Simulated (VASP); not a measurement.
# GaN (P6_3mc) in VASP: a series of runs, part 2 of 2

VASP 6.6.1. Earlier steps stand in the parts before.

### Step 3. Dielectric tensor, r2SCAN (uniaxial z strain -2.0%)

File INCAR:

```
SYSTEM = GaN
PREC = Accurate
ENCUT = 520
EDIFF = 1E-8
ISMEAR = 0
SIGMA = 0.01
LREAL = .FALSE.
LASPH = .TRUE.
NELM = 80
ALGO = Normal
ISIF = 2
LWAVE = .FALSE.
LCHARG = .FALSE.
METAGGA = R2SCAN
LMIXTAU = .TRUE.
LCALCEPS = .TRUE.
```

File KPOINTS:

```
Automatic mesh
0
G
  9 9 4
  0 0 0
```

File POSCAR:

```
GaN
1.0
    3.1831493761      0.0000000000      0.0000000000
   -1.5915746880      2.7566882238      0.0000000000
    0.0000000000      0.0000000000      5.0799527247
Ga N
2 2
Direct
    0.3333333333      0.6666666667     -0.0026894077
    0.6666666667      0.3333333333      0.4973105923
    0.3333333333      0.6666666667      0.3776894077
    0.6666666667      0.3333333333      0.8776894077
```

Potentials or basis: VASP PAW PBE potentials, release 64 (Ga_d, N).

On the command line:

```bash
> cat potpaw_PBE.64/Ga_d/POTCAR potpaw_PBE.64/N/POTCAR > POTCAR
> mpirun -np 1 vasp_std > vasp.out
```

OUTCAR:

```text
SYSTEM = GaN
   PREC = Accurate
   ENCUT = 520
   EDIFF = 1E-8
   ISMEAR = 0
   LREAL = .FALSE.
   LASPH = .TRUE.
   NELM = 80
   ISIF = 2
   METAGGA = R2SCAN

 ion  position               nearest neighbor table
   1  0.333  0.667  0.997-   3 1.93   4 1.94   4 1.94   4 1.94
   2  0.667  0.333  0.497-   4 1.93   3 1.94   3 1.94   3 1.94
   3  0.333  0.667  0.378-   1 1.93   2 1.94   2 1.94   2 1.94
   4  0.667  0.333  0.878-   2 1.93   1 1.94   1 1.94   1 1.94

  LATTYP: Found a hexagonal cell.
 ALAT       =     3.1831493761
 C/A-ratio  =     1.5958888901

  Lattice vectors:

 A1 = (   3.1831493761,   0.0000000000,   0.0000000000)
 A2 = (  -1.5915746880,   2.7566882238,   0.0000000000)
 A3 = (   0.0000000000,   0.0000000000,   5.0799527247)

Analysis of symmetry for initial positions (statically):
=====================================================================
 Subroutine PRICEL returns:
 Original cell was already a primitive cell.

 Routine SETGRP: Setting up the symmetry group for a
 hexagonal supercell.

 Subroutine GETGRP returns: Found 12 space group operations
 (whereof  6 operations were pure point group operations)
 out of a pool of 24 trial point group operations.

The static configuration has the point symmetry C_3v.
 The point group associated with its full space group is C_6v.

Analysis of symmetry for dynamics (positions and initial velocities):
=====================================================================
 Subroutine PRICEL returns:
 Original cell was already a primitive cell.

 Routine SETGRP: Setting up the symmetry group for a
 hexagonal supercell.
[... 770 lines left out ...]

            Ionic dipole moment: p[ion]=(     0.00000     0.00000    39.15104 ) |e| Angst

 Total electronic dipole moment: p[elc]=(    -0.00000     0.00000    -4.99586 ) |e| Angst

 MACROSCOPIC STATIC DIELECTRIC TENSOR (including local field effects)
 ------------------------------------------------------
           5.254434     0.000000     0.000000
           0.000000     5.254434     0.000000
           0.000000    -0.000000     5.288309
 ------------------------------------------------------

 PIEZOELECTRIC TENSOR (including local field effects) (e Angst)
          XX          YY          ZZ          XY          YZ          ZX
  --------------------------------------------------------------------------------
  x     0.00000     0.00000     0.00000     0.00000     0.00000     1.46165
  y     0.00000     0.00000     0.00000     0.00000     1.46167     0.00000
  z     1.33611     1.33611    -2.65533     0.00000     0.00000     0.00000

 PIEZOELECTRIC TENSOR (including local field effects) (C/m^2)
          XX          YY          ZZ          XY          YZ          ZX
  --------------------------------------------------------------------------------
  x     0.00000     0.00000     0.00000     0.00000     0.00000     0.52535
  y     0.00000     0.00000     0.00000     0.00000     0.52536     0.00000
  z     0.48023     0.48023    -0.95439     0.00000     0.00000     0.00000

 BORN EFFECTIVE CHARGES (including local field effects) (in |e|, cummulative output)
 ---------------------------------------------------------------------------------
 ion    1
    1     2.63057     0.00000     0.00000
    2     0.00000     2.63057     0.00000
    3     0.00000     0.00000     2.74448
 ion    2
    1     2.63057     0.00000     0.00000
    2     0.00000     2.63057     0.00000
    3    -0.00000     0.00000     2.74448
 ion    3
    1    -2.63057    -0.00000     0.00000
    2    -0.00000    -2.63057     0.00000
    3    -0.00000     0.00000    -2.74448
 ion    4
    1    -2.63057    -0.00000    -0.00000
    2    -0.00000    -2.63057     0.00000
    3     0.00000     0.00000    -2.74448

  FORCE on cell =-STRESS in cart. coord.  units (eV):
  Direction    XX          YY          ZZ          XY          YZ          ZX
  --------------------------------------------------------------------------------------
  -------------------------------------------------------------------------------------
  Total        0.9267893      0.9267893      2.5844420      0.0000000     -0.0000000      0.0000000
  in kB       33.3109688     33.3109688     92.8908708      0.0000000     -0.0000000      0.0000000
  external PRESSURE =      53.1709361 kB  Pullay stress =       0.0000000 kB

 VOLUME and BASIS-vectors are now :
 -----------------------------------------------------------------------------
  energy-cutoff  :      520.00
  volume of cell :       44.58
      direct lattice vectors                 reciprocal lattice vectors
     3.183149376  0.000000000  0.000000000     0.314154280  0.181377058  0.000000000
    -1.591574688  2.756688224  0.000000000     0.000000000  0.362754116  0.000000000
     0.000000000  0.000000000  5.079952725     0.000000000  0.000000000  0.196852226

 POSITION                                       TOTAL-FORCE (eV/Angst)
 -----------------------------------------------------------------------------------
     -0.00000      1.83779      5.06629         0.000000     -0.000000      0.002099
      1.59157      0.91890      2.52631        -0.000000      0.000000      0.002099
     -0.00000      1.83779      1.91864        -0.000000     -0.000000     -0.002099
      1.59157      0.91890      4.45862        -0.000000      0.000000     -0.002099
 -----------------------------------------------------------------------------------
    total drift:                                0.000002      0.000004      0.044127

  FREE ENERGIE OF THE ION-ELECTRON SYSTEM (eV)
  ---------------------------------------------------
  free  energy   TOTEN  =       -43.7411680232 eV

  energy  without entropy=      -43.7411680232  energy(sigma->0) =      -43.74116802
```

OSZICAR:

```text
N       E                     dE             d eps       ncg     rms          rms(c)
DAV:   1     0.266897736922E+03    0.26690E+03   -0.18953E+04  1624   0.319E+03
DAV:   2    -0.162178103287E+02   -0.28312E+03   -0.27467E+03  1740   0.552E+02
DAV:   3    -0.522860945152E+02   -0.36068E+02   -0.35640E+02  1824   0.161E+02
[... 13 lines left out ...]
DMP:  12    -0.437411679488E+02   -0.54981E-07   -0.34917E-07  1650   0.480E-07   0.757E-07
DMP:  13    -0.437411679848E+02   -0.36081E-07   -0.22244E-07  1650   0.314E-07   0.466E-07
DMP:  14    -0.437411680072E+02   -0.22334E-07   -0.13479E-07  1650   0.165E-07   0.331E-07
DMP:  15    -0.437411680182E+02   -0.11040E-07   -0.69477E-08  1650   0.778E-08   0.185E-07
DMP:  16    -0.437411680232E+02   -0.50231E-08   -0.38194E-08  1650   0.458E-08   0.956E-08
   1 F= -.43741168E+02 E0= -.43741168E+02  d E =-.264238E-14
```

stdout:

```text
POSCAR found type information on POSCAR GaN
 POSCAR found :  2 types and       4 ions
 scaLAPACK will be used
 -----------------------------------------------------------------------------
[... 111 lines left out ...]
 p_tot=( -0.482E-06  0.105E-01  0.341E+02 )
dp_tot=( -0.301E-06  0.105E-01 -0.829E-06 )  diag[e(oo)]=(    ---    5.24828    ---   )
 p_tot=( -0.491E-06  0.105E-01  0.341E+02 )
dp_tot=( -0.310E-06  0.105E-01 -0.801E-06 )  diag[e(oo)]=(    ---    5.24839    ---   )
 p_tot=( -0.494E-06  0.105E-01  0.341E+02 )
dp_tot=( -0.314E-06  0.105E-01 -0.783E-06 )  diag[e(oo)]=(    ---    5.24982    ---   )
 p_tot=( -0.493E-06  0.105E-01  0.341E+02 )
dp_tot=( -0.312E-06  0.105E-01 -0.779E-06 )  diag[ [...]
```

Run time: 53 min. Hardware: 1 thread of Intel Xeon Platinum 8488C (Sapphire Rapids), shared host; peak memory 0.68 GiB.

What came out:

```
Band gap on the k mesh                  : 2.47 eV
Electronic dielectric tensor (diagonal) : 5.25, 5.25, 5.29
Born charges (mean of the diagonal)     : Ga +2.67; N -2.67 e
```

Electronic dielectric tensor:
```
5.25 0.00 0.00
0.00 5.25 0.00
0.00 0.00 5.29
```

Born effective charge tensors (e):
atom 1, Ga
```
2.63 0.00 0.00
0.00 2.63 0.00
0.00 0.00 2.74
```
atom 2, Ga
```
2.63 0.00 0.00
0.00 2.63 0.00
0.00 0.00 2.74
```
atom 3, N
```
-2.63  0.00  0.00
 0.00 -2.63  0.00
 0.00  0.00 -2.74
```
atom 4, N
```
-2.63  0.00  0.00
 0.00 -2.63  0.00
 0.00  0.00 -2.74
```

Dipole moments of the cell (e·Å, modulo the quantum; the electronic one includes what the last applied field induces): ionic 0.000, 0.000, 39.151; electronic 0.000, 0.000, -4.996

Caveat: the cell differs from its parent crystal (uniaxial z strain -2.0%); the PAW data sets were made with another functional, which shifts forces and pressure a little.

Checking the settings:

There is a warning in the output of the VASP run above:

```
One or more components of EFIELD_PEAD are too large for comfort. In
all probability, you are too near to the onset of Zener tunneling.
Possible SOLUTIONS:
) Choose a smaller electric field.
) Use a less dense grid of k-points.
```

The finite field is too strong for this gap and k mesh. Near the onset of Zener tunnelling the polarised state is no longer stable, and the response needn't be linear. A weaker field also needs a tight EDIFF, as the signal shrinks with it.

The run was repeated with this line in the INCAR, and nothing else changed:

```
EFIELD_PEAD = 0.002 0.002 0.002
```

The warning no longer appears.

|  | first run | second run |
| --- | --- | --- |
| electronic dielectric constant, mean of the diagonal | 5.27 | 5.26 |
| largest Born charge in size, mean of the diagonal (e) | 2.67 | 2.71 |

With the change the largest Born charge rises by 0.04 e. The weaker field's signal is nearer the noise of the electronic convergence, so the difference is a guide to the uncertainty rather than a correction.

Both runs used VASP 6.6.1, the later one in a build with local bug fixes that don't change this comparison. The second took 46 min on one core of an Intel Xeon Platinum 8259CL, on a shared host.
